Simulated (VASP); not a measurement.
Wanted: the native input for a VASP 6.6.1 run.

* Task: G0W0 quasiparticle levels
* Functional: PBE
* Potentials or basis: VASP PAW PBE potentials, release 64 (Sn_d_GW, Se_GW)
* Cutoff: 500 eV
* k mesh: 4 × 4 × 4
* Occupations: gaussian, width 0.01 eV
* Spin: no spin polarisation
* Dipole correction: no
* GW scheme: G0W0
* GW iterations: 1
* Cutoff of the response function: 80
* Frequency points: 96
* Empty bands: 130
* Further INCAR settings: ALGO = EVGW0; EDIFF = 1e-08; NBANDS = 143

The system is SnSe2.

```
CELL_PARAMETERS angstrom
1.91229 1.10406 6.33509
-1.91229 1.10406 6.33509
0.00000 -2.20812 6.33509
ATOMIC_POSITIONS crystal
Sn 0.00000 0.00000 0.00000
Se 0.25056 0.25056 0.25056
Se 0.74944 0.74944 0.74944
```

These files were run (other wordings do the same):

POSCAR

```
SnSe2
1.0
    1.9122916093      1.1040620754      6.3350940540
   -1.9122916093      1.1040620754      6.3350940540
    0.0000000000     -2.2081241508      6.3350940540
Sn Se
1 2
Direct
    0.0000000000      0.0000000000      0.0000000000
    0.2505568941      0.2505568941      0.2505568941
    0.7494431059      0.7494431059      0.7494431059
```

INCAR.step1

```
PREC     = Accurate       # precision mode
ENCUT    = 500            # plane-wave cutoff, eV
EDIFF    = 1E-8           # SCF threshold, eV
ISMEAR   = 0              # smearing method
SIGMA    = 0.01           # smearing width, eV
LREAL    = F              # projectors in reciprocal space
LASPH    = T              # aspherical terms in the spheres
NELM     = 60             # most SCF steps
ALGO     = Normal         # electronic algorithm
LWAVE    = T              # write WAVECAR
LCHARG   = F              # write CHGCAR
GGA      = PE             # functional
```

INCAR.step2

```
PREC     = Accurate       # precision mode
ENCUT    = 500            # plane-wave cutoff, eV
EDIFF    = 1E-8           # SCF threshold, eV
ISMEAR   = 0              # smearing method
SIGMA    = 0.01           # smearing width, eV
LREAL    = F              # projectors in reciprocal space
LASPH    = T              # aspherical terms in the spheres
NELM     = 1              # most SCF steps
ALGO     = Exact          # electronic algorithm
LWAVE    = T              # write WAVECAR
LCHARG   = F              # write CHGCAR
GGA      = PE             # functional
NBANDS   = 143            # bands
LOPTICS  = T              # frequency-dependent dielectric function
ISTART   = 1
```

INCAR.step3

```
PREC     = Accurate       # precision mode
ENCUT    = 500            # plane-wave cutoff, eV
EDIFF    = 1E-8           # SCF threshold, eV
ISMEAR   = 0              # smearing method
SIGMA    = 0.01           # smearing width, eV
LREAL    = F              # projectors in reciprocal space
LASPH    = T              # aspherical terms in the spheres
ALGO     = EVGW0          # electronic algorithm
LWAVE    = F              # write WAVECAR
LCHARG   = F              # write CHGCAR
GGA      = PE             # functional
NELMGW   = 1            
NBANDS   = 143            # bands
ENCUTGW  = 80.0           # cutoff of the response function
NOMEGA   = 96             # frequency points
PRECFOCK = Fast         
ISTART   = 1            
NBANDSGW = 21           
OMEGAMAX = 30
```

KPOINTS

```
regular mesh
0
Gamma
  4 4 4
```

Potentials or basis: VASP PAW PBE potentials, release 64 (Sn_d_GW, Se_GW).

Launch:

```console
$ cat potpaw_PBE.64/Sn_d_GW/POTCAR potpaw_PBE.64/Se_GW/POTCAR > POTCAR
$ cp INCAR.step1 INCAR
$ mpirun -np 1 vasp_std > vasp.out
$ cp INCAR.step2 INCAR
$ mpirun -np 1 vasp_std > vasp.out
$ cp INCAR.step3 INCAR
$ mpirun -np 1 vasp_std > vasp.out
```

Results of the run:

- Quasiparticle gap: 0.93 eV
- Least direct quasiparticle gap: 1.10 eV
- Band gap of the starting levels on the mesh: 0.40 eV
- Least direct gap of the starting levels on the mesh: 0.54 eV

Caveat: the k points lie up to 0.48 Å⁻¹ apart; screening cutoff and mesh are small and nothing is extrapolated, so the quasiparticle values aren't converged; spin-orbit coupling is left out, which moves the levels of the heavy elements.

Wall time 22 min on 1 thread of Intel(R) Xeon(R) 6975P-C (Granite Rapids), with other jobs on the host, peak memory 1.5 GiB.

Checking the settings:

The output of the VASP run above holds a warning:

```
Automatic setting of frequency mesh for GW failed. Frequency mesh
properly not suitable for determining QP energies. Consider
increasing number of kpoints.
```

The frequency grid, with NOMEGA = 96 and OMEGAMAX = 30, is too coarse for a Kohn–Sham gap of 0.40 eV. The warning speaks of k-points, but it appears when OMEGAMAX/NOMEGA is more than about half the Kohn–Sham gap, and a denser frequency grid ends it on the same k mesh.

So the calculation was run again with this line in the INCAR, and nothing else changed:

```
NOMEGA = 192
```

The warning no longer appears. A third run, with NOMEGA = 288, tests whether that is enough.

|  | first run | second run | third run |
| --- | --- | --- | --- |
| quasiparticle gap (eV) | 0.93 | 0.90 | 0.90 |
| least direct quasiparticle gap (eV) | 1.10 | 1.08 | 1.07 |

Here the coarse grid did little harm: the three values of the gap lie within 0.03 eV, and those of the direct gap within 0.03 eV. That could only be known by checking. The k mesh, the bands and the response cutoff are unchanged, so this says nothing about their convergence.

All runs used VASP 6.6.1, the later ones in a build with local bug fixes that don't change this comparison. The second took 20 min on one core of an Intel Xeon 6975P-C, on a shared host.
